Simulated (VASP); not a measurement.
# TaSi5 (P-6m2) in VASP: further runs, part 2 of 2

VASP 6.6.1.

### 4 Relaxation of cell and atoms, PBE

This run uses another cell than the first one, of 15.53 Å³/atom, 0.801 times its volume.

INCAR

```
PREC = Accurate
ENCUT = 500
EDIFF = 1E-7
ISMEAR = 0
SIGMA = 0.1
LREAL = F
LASPH = T
NELM = 120
ALGO = Normal
ISIF = 3
LWAVE = F
LCHARG = F
GGA = PE
IBRION = 2
NSW = 90
EDIFFG = -0.04
GGA_COMPAT = F
NELMIN = 4
```

KPOINTS

```
Automatic mesh
0
Gamma
  6 6 2
```

POSCAR

```
TaSi5
1.0
    2.7807639748      0.0000000000      0.0000000000
   -1.3903819874      2.4082122441      0.0000000000
    0.0000000000      0.0000000000     13.9099991222
Ta Si
1 5
Direct
    0.0000000000      0.0000000000      0.0000000000
    0.6666666667      0.3333333333      0.8408732335
    0.0000000000      0.0000000000      0.6716279470
    0.6666666667      0.3333333333      0.5000000000
    0.0000000000      0.0000000000      0.3283720530
    0.6666666667      0.3333333333      0.1591267665
```

Potentials or basis: VASP PAW PBE potentials, release 64 (Ta_sv_GW, Si).

The run is started by

```console
> cat potpaw_PBE.64/Ta_sv_GW/POTCAR potpaw_PBE.64/Si/POTCAR > POTCAR
> mpirun -np 1 vasp_std > vasp.out
```

OUTCAR:

```text
PREC = Accurate
   ENCUT = 500
   EDIFF = 1E-7
   ISMEAR = 0
   LREAL = F
   LASPH = T
   NELM = 120
   ISIF = 3
   GGA = PE
   IBRION = 2
   NSW = 90
   EDIFFG = -0.04
   NELMIN = 4

 ion  position               nearest neighbor table
   1  0.000  0.000  0.000-   2 2.73   6 2.73   2 2.73   6 2.73   2 2.73   6 2.73
   2  0.667  0.333  0.841-   1 2.73   1 2.73   1 2.73   3 2.85   3 2.85   3 2.85
   3  0.000  0.000  0.672-   2 2.85   2 2.85   2 2.85   4 2.88   4 2.88   4 2.88
   4  0.667  0.333  0.500-   3 2.88   5 2.88   3 2.88   5 2.88   3 2.88   5 2.88
   5  0.000  0.000  0.328-   6 2.85   6 2.85   6 2.85   4 2.88   4 2.88   4 2.88
   6  0.667  0.333  0.159-   1 2.73   1 2.73   1 2.73   5 2.85   5 2.85   5 2.85

  LATTYP: Found a hexagonal cell.
 ALAT       =     2.7807639748
 C/A-ratio  =     5.0022221405

  Lattice vectors:
[... 291 lines left out ...]
  free  energy   TOTEN  =       -39.3146552518 eV

  energy  without entropy=      -39.3035899905  energy(sigma->0) =      -39.30912262

[... ionic steps 4 to 26 ...]

--------------------------------------- Ionic step       27  -------------------------------------------

 number of electron      33.0000005 magnetization

------------------------ aborting loop because EDIFF is reached ----------------------------------------
[... 75 lines left out ...]
--------------------------------------- Ionic step       29  -------------------------------------------

 number of electron      33.0000007 magnetization

 Free energy of the ion-electron system (eV)
  ---------------------------------------------------
  ext. energy  EPLUGINS =         0.00000000
  ---------------------------------------------------
  free energy    TOTEN  =       -40.06597591 eV

  energy without entropy =      -40.04217862  energy(sigma->0) =      -40.05407726

 E-fermi :   8.7946     XC(G=0): -10.9863

 val. band max:        8.7930140730   @ k =   0.3333   0.1667   0.0000
 cond. band min:       8.8181538423   @ k =   0.1667   0.0000   0.0000
 fundamental gap:      0.0251397693
 Fermi energy:         8.7945870843

 k-point     1 :       0.0000    0.0000    0.0000
  band No.  band energies     occupation
      1     -59.2644      2.00000
      2     -25.7909      2.00000
      3     -25.6837      2.00000
      4     -25.6837      2.00000
      5      -4.2626      2.00000
      6      -3.0935      2.00000
[... 344 lines left out ...]
  FREE ENERGIE OF THE ION-ELECTRON SYSTEM (eV)
  ---------------------------------------------------
  free  energy   TOTEN  =       -40.0659759070 eV

  energy  without entropy=      -40.0421786160  energy(sigma->0) =      -40.05407726

 reached required accuracy - stopping structural energy minimisation
```

Wall time 8.6 min (1 thread of Intel Xeon Platinum 8559C (Emerald Rapids), shared host); peak memory 0.22 GiB.

What came out:

```yaml
Free_energy: -40.0660 eV
Relaxed_volume: 16.57 Å³/atom
Relaxed_cell: a = 3.504 Å, b = 3.504 Å, c = 9.347 Å, α = 90.00°, β = 90.00°, γ = 120.00°
Space_group_after_relaxing_to_0.05_Å: P-6m2 (No. 187)
Energy_gained_by_relaxing: 207.5 meV/atom
Ionic_steps: 29
Pressure_after_relaxing: 0.1 GPa
Largest_force_after_relaxing: 0.025 eV/Å
```

Forces on the atoms (eV/Å):
```
Ta   0.000  0.000  0.000
Si   0.000  0.000 -0.013
Si   0.000  0.000  0.025
Si   0.000  0.000  0.000
Si   0.000  0.000 -0.025
Si   0.000  0.000  0.013
```

Step by step:
| step | energy change (eV) | largest force (eV/Å) | pressure (GPa) | volume (Å³) |
| --- | --- | --- | --- | --- |
| 1 | 0.0000 | 0.2723 | 0.13 | 93.15 |
| 2 | -0.0648 | 0.3343 | -0.17 | 93.29 |
| 3 | -0.4938 | 0.8567 | -0.34 | 93.31 |
| 4 | -0.2953 | 1.0691 | 4.51 | 91.40 |
| 5 | -0.3576 | 0.9253 | 2.68 | 92.82 |
| 6 | -0.4175 | 0.6202 | -0.37 | 95.66 |
| 7 | -0.5731 | 0.5427 | -5.46 | 101.19 |
| 8 | -0.3826 | 1.2924 | -12.01 | 111.57 |
| 9 | -0.6832 | 0.5926 | -7.58 | 103.99 |
| 10 | -0.6911 | 0.5812 | -7.99 | 104.62 |
| 11 | -0.7102 | 0.5674 | -8.27 | 105.15 |
| 12 | -0.7270 | 0.6324 | -8.66 | 105.92 |
| 13 | -0.7282 | 0.8866 | -9.54 | 107.41 |
| 14 | -0.7324 | 0.7021 | -8.88 | 106.34 |
| 15 | -0.7713 | 0.7112 | -8.49 | 105.87 |
| 16 | -0.8788 | 0.7401 | -7.22 | 104.48 |
| 17 | -1.0439 | 0.7785 | -4.34 | 101.70 |
| 18 | -1.1186 | 0.8454 | 2.92 | 96.22 |
| 19 | -1.1349 | 0.8289 | 0.58 | 97.83 |
| 20 | -1.1467 | 0.7681 | 0.56 | 97.90 |
| 21 | -1.1769 | 0.5801 | 0.45 | 98.08 |
| 22 | -1.2143 | 0.3285 | 0.37 | 98.45 |
| 23 | -1.1935 | 0.6176 | 0.64 | 99.18 |
| 24 | -1.2217 | 0.3527 | 0.39 | 98.70 |
| 25 | -1.2306 | 0.2938 | 0.01 | 99.07 |
| 26 | -1.2401 | 0.1856 | -0.71 | 99.87 |
| 27 | -1.2408 | 0.1547 | -0.94 | 100.11 |
| 28 | -1.2449 | 0.0061 | 0.40 | 99.25 |
| 29 | -1.2451 | 0.0250 | 0.15 | 99.40 |

Final structure:
```yaml
crystal:
  lattice:
    - [3.50425, 0.00000, 0.00000]
    - [-1.75212, 3.03477, 0.00000]
    - [0.00000, 0.00000, 9.34701]
  atoms:
    - { symbol: Ta, position: [0.00000, 0.00000, 0.00000] }
    - { symbol: Si, position: [0.66667, 0.33333, 0.82029] }
    - { symbol: Si, position: [0.00000, 0.00000, 0.68081] }
    - { symbol: Si, position: [0.66667, 0.33333, 0.50000] }
    - { symbol: Si, position: [0.00000, 0.00000, 0.31919] }
    - { symbol: Si, position: [0.66667, 0.33333, 0.17971] }
```

Levels at points of the mesh, in eV from the Fermi level:
| k point | band 12 | band 13 | band 14 | band 15 | band 16 | band 17 | band 18 | band 19 | band 20 |
| --- | --- | --- | --- | --- | --- | --- | --- | --- | --- |
| (0.00, 0.00, 0.00) | -0.80 | -0.80 | -0.50 | 0.32 | 0.32 | 0.84 | 2.37 | 2.37 | 2.76 |
| (0.50, 0.00, 0.00) | -3.69 | -2.53 | -2.26 | -1.87 | -0.87 | 0.85 | 0.94 | 1.09 | 1.33 |
| (0.00, 0.00, 0.50) | -1.21 | -0.94 | -0.94 | 1.06 | 1.06 | 1.20 | 1.20 | 1.62 | 2.83 |
| (0.50, 0.00, 0.50) | -2.79 | -2.71 | -2.03 | -1.64 | -1.28 | -0.48 | 0.52 | 1.56 | 2.56 |

Caveat: the k points lie up to 0.35 Å⁻¹ apart in the final cell; spin-orbit coupling is left out, which moves the levels of the heavy elements.

### 5 Overview

```tsv
potentials or basis	cell	k mesh	cutoff (eV)	second run	gap on the mesh (eV)	pressure (GPa)	relaxed volume (Å³/atom)	largest force (eV/Å)
VASP PAW PBE potentials, release 64 (Ta_pv, Si)	relaxed from a = 2.984, b = 2.984, c = 15.079 Å, angles 90.0, 90.0, 120.0°, 6 atoms	6 × 6 × 1	600	-	-	0.1	15.50	0.02
VASP PAW PBE potentials, release 64 (Ta_pv, Si)	relaxed from a = 2.781, b = 2.781, c = 13.910 Å, angles 90.0, 90.0, 120.0°, 6 atoms	6 × 6 × 2	600	-	none	0.0	16.66	0.04
VASP PAW PBE potentials, release 64 (Ta_sv_GW, Si)	relaxed from a = 2.781, b = 2.781, c = 13.910 Å, angles 90.0, 90.0, 120.0°, 6 atoms	6 × 6 × 2	500	valence_matched	none	0.1	16.57	0.03
```

Alike in all rows: task relaxation of cell and atoms; level PBE; no spin polarisation; smearing gaussian 0.1 eV.

Caveats: all runs use coarse meshes; spin-orbit coupling is left out, which moves the levels of the heavy elements; the volume moved by over 15 % at a fixed basis, so the end points are rough (some runs); the bands computed are all filled at some k points, so no gap is given (some runs).

Total energies depend on the potentials used, so only differences within one code and one set of settings carry meaning.

A second look at the settings:

The output of one of the VASP runs behind these results (TaSi5, PBE, 6×6×1 mesh; its input isn't in this part, but step 5 uses its results) holds a warning:

```
Your highest band is occupied at some k-points! Unless you are
performing a calculation for an insulator or semiconductor, without
unoccupied bands, you have included TOO FEW BANDS!! Please increase
the parameter NBANDS in file INCAR to ensure that the highest band
is unoccupied at all k-points. It is always recommended to include
a few unoccupied bands to accelerate the convergence of
molecular-dynamics runs (even for insulators or semiconductors),
since the presence of unoccupied bands improves wavefunction
prediction and helps to suppress 'band-crossings'.
```

With 19 bands the highest one wasn't always empty. A run without an empty band can't tell whether further states should be occupied, and if they should, its results are off.

The run was repeated with this line in the INCAR, and nothing else changed:

```
NBANDS = 27
```

The warning no longer appears.

|  | first run | second run |
| --- | --- | --- |
| relaxed volume per atom (Å³) | 15.50 | 15.52 |

Here the values hardly move, which could only be known by checking.

Both runs used VASP 6.6.1, the later one in a build with local bug fixes. The second took 162 s on one core of an Intel Xeon 6975P-C, on a shared host.
